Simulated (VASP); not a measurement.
# Nb3B5 (P1) in VASP: relaxation of cell and atoms with PBE

Aim: the relaxation of cell and atoms of Nb3B5 with PBE.

Program: VASP 6.6.1. These are calculated values, not measurements. Logs are shortened: lines on timing, memory, paths and dates and some standing lists are left out, and cuts for length are marked.

## (1) Starting point

The typed cell holds 8 atoms: a = 5.309 Å, b = 5.334 Å, c = 3.165 Å, α = 89.88°, β = 89.28°, γ = 120.34°.

The cell was built by a generator and needn't be a form met in nature.

## (2) Relaxation of cell and atoms, PBE

INCAR

```
SYSTEM = Nb3B5
PREC     = Normal         ! precision mode
ENCUT    = 520            ! plane-wave cutoff, eV
EDIFF    = 1E-5           ! SCF threshold, eV
ISMEAR   = 0              ! smearing method
SIGMA    = 0.15           ! smearing width, eV
LREAL    = Auto         
LASPH    = .True.         ! aspherical terms in the spheres
NELM     = 80             ! most SCF steps
ALGO     = Fast           ! electronic algorithm
ISIF     = 3              ! what is computed and relaxed
LWAVE    = .False.        ! write WAVECAR
LCHARG   = .False.        ! write CHGCAR
GGA      = PE             ! functional
IBRION   = 2              ! ionic algorithm
NSW      = 110            ! ionic steps
EDIFFG   = -0.03          ! ionic threshold
ISYM     = 0            
KPAR     = 2
```

KPOINTS

```
regular mesh
0
Gamma
  5 5 7
  0 0 0
```

POSCAR

```
Nb3B5
1.0
    5.3085917200     -0.0229851500      0.0335307600
   -2.6742015800      4.6149064400      0.0054069200
    0.0199319100      0.0152189800      3.1644028600
Nb B
3 5
Direct
    0.0005717400      0.6877603700      0.0249059300
    0.3327410700      0.3404065900      0.0078777900
    0.6679666700      0.9742319600      0.9978671500
    0.6508358000      0.3204307300      0.4941343900
    0.3470370500      0.6832091500      0.4762477500
    0.9991560000      0.3521023100      0.5034408500
    0.3400419000      0.9983429100      0.4807073300
    0.6612149900      0.6624745900      0.4921125900
```

Potentials or basis: VASP PAW PBE potentials, release 64 (Nb_sv, B).

On the command line:

```sh
$ cat potpaw_PBE.64/Nb_sv/POTCAR potpaw_PBE.64/B/POTCAR > POTCAR
$ mpirun -np 2 vasp_std > vasp.out
```

OUTCAR:

```text
SYSTEM = Nb3B5
   PREC = Normal
   ENCUT = 520
   EDIFF = 1E-5
   ISMEAR = 0
   LREAL = Auto
   LASPH = .True.
   NELM = 80
   ISIF = 3
   GGA = PE
   IBRION = 2
   NSW = 110
   EDIFFG = -0.03
   ISYM = 0

 ion  position               nearest neighbor table
   1  0.001  0.688  0.025-   7 2.27   8 2.27   6 2.34   5 2.35   4 2.39   7 2.42   6 2.43   8 2.44
                             5 2.52   4 2.55   3 2.86   2 3.00
   2  0.333  0.340  0.008-   8 2.32   5 2.33   4 2.34   8 2.36   4 2.37   7 2.37   6 2.38   6 2.42
                             5 2.45   7 2.49   3 2.92   1 3.00
   3  0.668  0.974  0.998-   5 2.20   8 2.27   8 2.30   5 2.33   7 2.35   6 2.44   7 2.45   4 2.46
                             4 2.47   6 2.49   1 2.86   2 2.92
   4  0.651  0.320  0.494-   7 1.68   6 1.77   8 1.80   2 2.34   2 2.37   1 2.39   3 2.46   3 2.47
                             1 2.55
   5  0.347  0.683  0.476-   7 1.70   8 1.73   6 1.80   3 2.20   2 2.33   3 2.33   1 2.35   2 2.45
                             1 2.52
   6  0.999  0.352  0.503-   4 1.77   5 1.80   1 2.34   2 2.38   2 2.42   1 2.43   3 2.44   3 2.49

   7  0.340  0.998  0.481-   4 1.68   5 1.70   1 2.27   3 2.35   2 2.37   1 2.42   3 2.45   2 2.49

   8  0.661  0.662  0.492-   5 1.73   4 1.80   1 2.27   3 2.27   3 2.30   2 2.32   2 2.36   1 2.44

IMPORTANT INFORMATION: All symmetrisations will be switched off!
NOSYMM: (Re-)initialisation of all symmetry stuff for point group C_1.

----------------------------------------------------------------------------------------

                                     Primitive cell

  volume of cell :      77.3242

  direct lattice vectors                    reciprocal lattice vectors
     5.308591720 -0.022985150  0.033530760     0.188858568  0.109439956 -0.001715925
    -2.674201580  4.614906440  0.005406920     0.000947240  0.217239245 -0.001050764
     0.019931910  0.015218980  3.164402860    -0.002002809 -0.001530842  0.316035367

  length of vectors
     5.308747374  5.333736474  3.164502229     0.218283318  0.217243852  0.316045420

  position of ions in fractional coordinates (direct lattice)
     0.000571740  0.687760370  0.024905930
     0.332741070  0.340406590  0.007877790
     0.667966670  0.974231960  0.997867150
     0.650835800  0.320430730  0.494134390
     0.347037050  0.683209150  0.476247750
     0.999156000  0.352102310  0.503440850
     0.340041900  0.998342910  0.480707330
     0.661214990  0.662474590  0.492112590

  ion indices of the primitive-cell ions
   primitive index   ion index
                 1           1
                 2           2
                 3           3
                 4           4
                 5           5
                 6           6
                 7           7
                 8           8

----------------------------------------------------------------------------------------

 KPOINTS: regular mesh

Automatic generation of k-mesh.
 Grid dimensions read from file:
 generate k-points for:    5    5    7

 Generating k-lattice:

  Cartesian coordinates                     Fractional coordinates (reciprocal lattice)
     0.037771714  0.021887991 -0.000343185     0.200000000 -0.000000000  0.000000000
     0.000189448  0.043447849 -0.000210153    -0.000000000  0.200000000  0.000000000
    -0.000286116 -0.000218692  0.045147910    -0.000000000  0.000000000  0.142857143

  Length of vectors
     0.043656664  0.043448770  0.045149346

  Shift w.r.t. Gamma in fractional coordinates (k-lattice)
     0.000000000  0.000000000  0.000000000

 Subroutine IBZKPT returns following result:
 ===========================================

 Found     88 irreducible k-points:

 Following reciprocal coordinates:
            Coordinates               Weight
  0.000000  0.000000  0.000000      1.000000
  0.200000  0.000000  0.000000      2.000000
  0.400000 -0.000000  0.000000      2.000000
  0.000000  0.200000  0.000000      2.000000
  0.200000  0.200000  0.000000      2.000000
  0.400000  0.200000 -0.000000      2.000000
[... 16 lines left out ...]
 -0.200000  0.200000  0.142857      2.000000
  0.000000  0.400000  0.142857      2.000000
 [... further k-points ...]
   k-points           NKPTS =     88   k-points in BZ     NKDIM =     88   number of bands    NBANDS=     32
   number of dos      NEDOS =    301   number of ions     NIONS =      8
   total plane-waves  NPLWV =  16200
   dimension x,y,z NGX =    30 NGY =   30 NGZ =   18
   dimension x,y,z NGXF=    60 NGYF=   60 NGZF=   36
   ions per type =               3   5
   NGX,Y,Z   is equivalent  to a cutoff of   9.39,  9.35,  9.46 a.u.
   NGXF,Y,Z  is equivalent  to a cutoff of  18.79, 18.70, 18.91 a.u.
 SYSTEM =  Nb3B5
   PREC   = normal    normal or accurate (medium, high low for compatibility)
   ISTART =      0    job   : 0-new  1-cont  2-samecut
   ICHARG =      2    charge: 1-file 2-atom 10-const
   ISPIN  =      1    spin polarized calculation?
   LNONCOLLINEAR =      F non collinear calculations
   LSORBIT =      F    spin-orbit coupling
   LASPH  =      T    aspherical Exc in radial PAW
   ENCUT  =  520.0 eV  38.22 Ry    6.18 a.u.   9.87  9.92  5.88*2*pi/ulx,y,z
   NELM   =     80;   NELMIN=  2; NELMDL= -5     # of ELM steps
   EDIFF  = 0.1E-04   stopping-criterion for ELM
   LREAL  =      T    real-space projection
   EDIFFG = -.3E-01   stopping-criterion for IOM
   NSW    =    110    number of steps for IOM
   IBRION =      2    ionic relax: 0-MD 1-quasi-New 2-CG
   NFREE  =      1    steps in history (QN), initial steepest desc. (CG)
   ISIF   =      3    stress and relaxation
   ISYM   =      0    0-nonsym 1-usesym 2-fastsym
   POTIM  = 0.5000    time-step for ionic-motion
   TEBEG  =    0.0;   TEEND  =   0.0 temperature during run
   PSTRESS=    0.0 pullay stress
   NELECT =      54.0000    total number of electrons
   NUPDOWN=      -1.0000    fix difference up-down
   EMIN   =  10.00;   EMAX   =-10.00  energy-range for DOS
   EFERMI =   0.00;   METHOD = LEGACY
   ISMEAR =     0;   SIGMA  =   0.15  broadening in eV -4-tet -1-fermi 0-gaus
   EFERMI_NEDOS =   21; number of points for ismear=-14 and -15
   IALGO  =     68    algorithm
   IMIX   =      4    mixing-type and parameters
     AMIX     =   0.40;   BMIX     =  1.00
     AMIX_MAG =   1.60;   BMIX_MAG =  1.00
  volume/ion in A,a.u.               =       9.67        65.23
  Fermi-wavevector in a.u.,A,eV,Ry     =   1.452449  2.744731 28.702963  2.109608
  Thomas-Fermi vector in A             =   2.569830
   LORBIT       =      0    0 simple, 1 ext, 2 COOP (PROOUT), +10 PAW based schemes
   GGA     = PE    functional components
   LHFCALC =     F    Hartree Fock is set to
   AEXX    =    0.0000 exact exchange contribution
   IVDW    =     0    specifies the selected vdW correction
   LEPSILON=     F    determine dielectric tensor
   LRPA    =     F    only Hartree local field effects (RPA)
 conjugate gradient relaxation of ions
 non-spin polarized calculation
 RMM-DIIS sequential band-by-band and
 Gauss-broadening in eV      SIGMA  =   0.15
  energy-cutoff  :      520.00
  volume of cell :       77.32
 maximum number of plane-waves:      2100
   NGX = 19   NGY = 19   NGZ = 11

--------------------------------------- Ionic step        1  -------------------------------------------

 number of electron      54.0000008 magnetization

 Free energy of the ion-electron system (eV)
  ---------------------------------------------------
  ext. energy  EPLUGINS =         0.00000000
  ---------------------------------------------------
  free energy    TOTEN  =       -69.04059418 eV

  energy without entropy =      -69.02078918  energy(sigma->0) =      -69.03069168

------------------------ aborting loop because EDIFF is reached ----------------------------------------

  FORCE on cell =-STRESS in cart. coord.  units (eV):
  Direction    XX          YY          ZZ          XY          YZ          ZX
  --------------------------------------------------------------------------------------
  -------------------------------------------------------------------------------------
  Total        8.4993311      9.6714430      8.0897918      1.2463028     -1.1801430     -1.5093445
  in kB      176.1082895    200.3947442    167.6225314     25.8237089    -24.4528616    -31.2740005
  external PRESSURE =     181.3751884 kB  Pullay stress =       0.0000000 kB
[... 27 lines left out ...]
  energy  without entropy=      -69.0207891786  energy(sigma->0) =      -69.03069168

--------------------------------------- Ionic step        2  -------------------------------------------

 number of electron      54.0000000 magnetization

 E-fermi :   9.5917     XC(G=0): -12.2943

 val. band max:        9.5694001797   @ k =   0.4000  -0.0000   0.1429
 cond. band min:       9.5921216969   @ k =   0.4000  -0.4000   0.1429
 fundamental gap:      0.0227215172
 Fermi energy:         9.5916798930

 k-point     1 :       0.0000    0.0000    0.0000
  band No.  band energies     occupation
      1     -45.5667      2.00000
      2     -45.5142      2.00000
      3     -45.4958      2.00000
      4     -21.7660      2.00000
      5     -21.7437      2.00000
      6     -21.6988      2.00000
[... 908 lines left out ...]
  FREE ENERGIE OF THE ION-ELECTRON SYSTEM (eV)
  ---------------------------------------------------
  free  energy   TOTEN  =       -69.7569452839 eV

  energy  without entropy=      -69.7384509508  energy(sigma->0) =      -69.74769812

[... ionic steps 4 to 10 ...]

--------------------------------------- Ionic step       11  -------------------------------------------

 number of electron      54.0000004 magnetization

------------------------ aborting loop because EDIFF is reached ----------------------------------------

  FORCE on cell =-STRESS in cart. coord.  units (eV):
  Direction    XX          YY          ZZ          XY          YZ          ZX
  --------------------------------------------------------------------------------------
  -------------------------------------------------------------------------------------
  Total       -0.1473911     -0.1190618     -0.1273593     -0.0074592     -0.0260080      0.0270735
  in kB       -2.9017987     -2.3440591     -2.5074175     -0.1468554     -0.5120399      0.5330171
  external PRESSURE =      -2.5844251 kB  Pullay stress =       0.0000000 kB
[... 69 lines left out ...]
  energy  without entropy=      -69.8692503087  energy(sigma->0) =      -69.87937091

--------------------------------------- Ionic step       13  -------------------------------------------

 number of electron      54.0000004 magnetization

 Free energy of the ion-electron system (eV)
  ---------------------------------------------------
  ext. energy  EPLUGINS =         0.00000000
  ---------------------------------------------------
  free energy    TOTEN  =       -69.88956641 eV

  energy without entropy =      -69.86927759  energy(sigma->0) =      -69.87942200

 E-fermi :  10.8886     XC(G=0): -12.7986

 val. band max:       10.8368427205   @ k =  -0.0000  -0.0000   0.4286
 cond. band min:      11.0825021396   @ k =  -0.2000   0.4000   0.0000
 fundamental gap:      0.2456594191
 Fermi energy:        10.8885749808

 k-point     1 :       0.0000    0.0000    0.0000
  band No.  band energies     occupation
      1     -44.0560      2.00000
      2     -43.9641      2.00000
      3     -43.9635      2.00000
      4     -20.3369      2.00000
      5     -20.3168      2.00000
      6     -20.3163      2.00000
[... 866 lines left out ...]
  FREE ENERGIE OF THE ION-ELECTRON SYSTEM (eV)
  ---------------------------------------------------
  free  energy   TOTEN  =       -69.8895664089 eV

  energy  without entropy=      -69.8692775867  energy(sigma->0) =      -69.87942200

 reached required accuracy - stopping structural energy minimisation
```

It took 9.2 min on 2 MPI ranks of Intel Xeon Platinum 8559C (Emerald Rapids), shared host; peak memory 0.23 GiB.

Results:

```yaml
Free_energy: -69.8896 eV
Relaxed_volume: 10.16 Å³/atom
Relaxed_cell: a = 5.407 Å, b = 5.407 Å, c = 3.210 Å, α = 90.00°, β = 90.00°, γ = 120.00°
Space_group_after_relaxing_to_0.05_Å: P-62m (No. 189)
Energy_gained_by_relaxing: 106.1 meV/atom
Ionic_steps: 13
Pressure_after_relaxing: 0.1 GPa
Largest_force_after_relaxing: 0.019 eV/Å
Band_gap_on_the_k_mesh: none (metal or under the smearing width)
```

Forces in eV/Å, atoms in the order of the input:
```
Nb  -0.001 -0.004 -0.018
Nb   0.011 -0.011 -0.010
Nb  -0.003  0.000  0.001
B   -0.004 -0.002  0.007
B    0.004  0.003  0.001
B   -0.001  0.002  0.009
B   -0.006  0.007  0.004
B    0.000  0.004  0.006
```

The path:
| step | energy change (eV) | largest force (eV/Å) | pressure (GPa) | volume (Å³) |
| --- | --- | --- | --- | --- |
| 1 | 0.0000 | 3.9478 | 18.14 | 77.32 |
| 2 | -0.0526 | 1.1862 | -22.53 | 90.21 |
| 3 | -0.7164 | 0.8566 | -6.16 | 83.35 |
| 4 | -0.7172 | 0.9045 | -5.59 | 83.16 |
| 5 | -0.8245 | 0.4232 | 2.84 | 80.51 |
| 6 | -0.8298 | 0.3314 | 1.20 | 80.97 |
| 7 | -0.8457 | 0.1608 | -0.33 | 81.41 |
| 8 | -0.8460 | 0.1440 | -0.58 | 81.48 |
| 9 | -0.8484 | 0.0560 | 0.41 | 81.17 |
| 10 | -0.8484 | 0.0562 | 0.49 | 81.18 |
| 11 | -0.8488 | 0.0420 | -0.26 | 81.38 |
| 12 | -0.8489 | 0.0336 | -0.11 | 81.31 |
| 13 | -0.8490 | 0.0188 | 0.11 | 81.27 |

Final structure:
```
Nb B
1.0
     5.40706    0.00011   -0.00001
    -2.70335    4.68250   -0.00021
    -0.00003   -0.00007    3.20985
Nb B
3 5
Direct
  0.99992 0.67843 0.99728
  0.32392 0.32636 0.99726
  0.67593 0.00235 0.99730
  0.66670 0.33575 0.49704
  0.33321 0.66900 0.49720
  0.99996 0.34706 0.49700
  0.34475 0.00237 0.49713
  0.65517 0.65763 0.49709
```

The «fundamental gap» in VASP's log is the distance between the sampled levels on either side of the Fermi energy, which even a metal has on a finite mesh.

Follow-up:

The output of the VASP run above holds a warning:

```
You have a (more or less) 'small supercell' and for smaller cells
it is recommended to use the reciprocal-space projection scheme!
The real-space optimization is not efficient for small cells and it
is also less accurate ...
Therefore, set LREAL=.FALSE. in the INCAR file.
```

LREAL = Auto evaluates the projectors on a real-space grid. That approximation is meant to save time in large cells, and LREAL = .FALSE. avoids its error.

The run was repeated with this line in the INCAR, all else as before:

```
LREAL = .FALSE.
```

The warning no longer appears.

|  | first run | second run |
| --- | --- | --- |
| energy per atom, σ → 0 (eV) | -8.7349 | -8.7348 |
| relaxed volume per atom (Å³) | 10.16 | 10.17 |
| relaxed length of the first cell vector (Å) | 5.407 | 5.410 |
| relaxed length of the second cell vector (Å) | 5.407 | 5.408 |
| relaxed length of the third cell vector (Å) | 3.210 | 3.211 |

Here the values hardly move, which could only be known by checking.

Both runs used VASP 6.6.1, the later one in a build with local bug fixes. The second took 12 min on one core of an Intel Xeon 6975P-C, on a shared host.
